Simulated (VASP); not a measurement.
MgO2, 6 atoms in the cell. The structure is tetragonal, space group I4/mcm (No. 140). The conventional cell has a = 4.391 Å, b = 4.391 Å, c = 5.396 Å, α = 90.00°, β = 90.00°, γ = 90.00°. Mg (site symmetry 422) has 8 O at 2.21 Å and 2 Mg at 2.70 Å within 2.9 Å. O (site symmetry m2m) has 1 O at 1.49 Å within 2.0 Å. 

- Program: VASP 6.6.1
- Task: single point
- Functional: PBE
- Potentials or basis: VASP PAW PBE potentials, release 64 (Mg_sv, O)
- Cutoff: 600 eV
- k mesh: 8 × 8 × 8
- Occupations: gaussian, width 0.02 eV
- Spin: no spin polarisation
- Dipole correction: no
- Further INCAR settings: ALGO = Normal; EDIFF = 1e-06; NBANDS = 31

Potentials or basis: VASP PAW PBE potentials, release 64 (Mg_sv, O).

Launch:

```console
$ cat potpaw_PBE.64/Mg_sv/POTCAR potpaw_PBE.64/O/POTCAR > POTCAR
$ mpirun -np 1 vasp_std > vasp.out
```

Hardware: 1 thread of Intel(R) Xeon(R) Platinum 8259CL CPU @ 2.50GHz (Skylake/Cascade Lake) (shared host).

**Question.** How long does it take, and how much memory?

**Answer.** It took 89 s on 1 thread of Intel(R) Xeon(R) Platinum 8259CL CPU @ 2.50GHz (Skylake/Cascade Lake), with other jobs on the host, peak memory 0.24 GiB. Counts: scf iterations 13, k points 59.

Refining the calculation:

There is a fault in the input of the VASP run above. ENCUT = 600 eV leaves little margin over the default cutoff (ENMAX) of the Mg_sv potential. An incomplete basis shows most in the stress, where it acts as a false pressure (Pulay stress), and so also in a relaxed cell. The usual choice for stresses is about 1.3 times the largest ENMAX.

The run was repeated with this line in the INCAR, all else as before:

```
ENCUT = 650
```

|  | first run | second run |
| --- | --- | --- |
| pressure (GPa) | 4.56 | 4.26 |

With the change the pressure falls by 0.30 GPa. As far as this setting goes, the second run's values are the better ones. The other settings and the input cell are as before, and weren't tested.

Both runs used VASP 6.6.1, the later one in a build with local bug fixes that don't change this comparison. The second took 105 s on one core of an Intel Xeon Platinum 8375C, on a shared host.
